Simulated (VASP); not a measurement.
Input of a VASP 6.6.1 run:

File INCAR:

```
SYSTEM = Ti
  ALGO = Normal
  EDIFF = 1E-6
  ENCUT = 520
  GGA = PE
  ISIF = 2
  ISMEAR = -1
  LASPH = .True.
  LCHARG = .True.
  LELF = .True.
  LREAL = .False.
  LVHAR = .True.
  LWAVE = .False.
  NBANDS = 19
  NELM = 80
  PREC = Accurate
  SIGMA = 1.0
```

KPOINTS

```
k-points
0
Gamma
  12 12 7
  0 0 0
```

POSCAR

```
Ti
1.0
    2.9390756844      0.0000000000      0.0000000000
   -1.4695378422      2.5453142064      0.0000000000
    0.0000000000      0.0000000000      4.6559893251
Ti
2
Direct
    0.3333333333      0.6666666667      0.2500000000
    0.6666666667      0.3333333333      0.7500000000
```

Potentials or basis: VASP PAW PBE potentials, release 64 (Ti_sv).

Launch:

```bash
$ cat potpaw_PBE.64/Ti_sv/POTCAR > POTCAR
$ mpirun -np 1 vasp_std > vasp.out
```

Task: What does it give for the pressure?

Result: 17.2 GPa.

Task: What does it give for the band gap on the k mesh?

Result: Zero (band 12 reaches 9.45 eV, above the bottom of band 13 at 8.24 eV).

Stress tensor (GPa, compression positive):
```
15.98  0.00  0.00
 0.00 15.98  0.00
 0.00  0.00 19.49
```

Timing: the PBE single point behind this (2 atoms in its input) took 36 s of wall time on one MPI rank of Intel Xeon 6975P-C. The host was shared, so the time is rough.

A second look at the settings:

There is a warning in the output of the VASP run above:

```
Your highest band is occupied at some k-points! Unless you are
performing a calculation for an insulator or semiconductor, without
unoccupied bands, you have included TOO FEW BANDS!! Please increase
the parameter NBANDS in file INCAR to ensure that the highest band
is unoccupied at all k-points. It is always recommended to include
a few unoccupied bands to accelerate the convergence of
molecular-dynamics runs (even for insulators or semiconductors),
since the presence of unoccupied bands improves wavefunction
prediction and helps to suppress 'band-crossings'.
```

With 19 bands the highest one wasn't always empty. A run without an empty band can't tell whether further states should be occupied, and if they should, its results are off.

So the calculation was run again with this line in the INCAR, and nothing else changed:

```
NBANDS = 27
```

The warning no longer appears.

|  | first run | second run |
| --- | --- | --- |
| energy per atom, σ → 0 (eV) | -8.0475 | -8.0369 |
| pressure (GPa) | 17.15 | 17.45 |

With the change the energy per atom rises by 0.0106 eV and the pressure rises by 0.30 GPa. As far as this setting goes, the second run's values are the better ones. The other settings and the input cell are as before, and weren't tested.

Both runs used VASP 6.6.1, the later one in a build with local bug fixes that don't change this comparison. The second took 32 s on one core of an Intel Xeon 6975P-C, on a shared host.
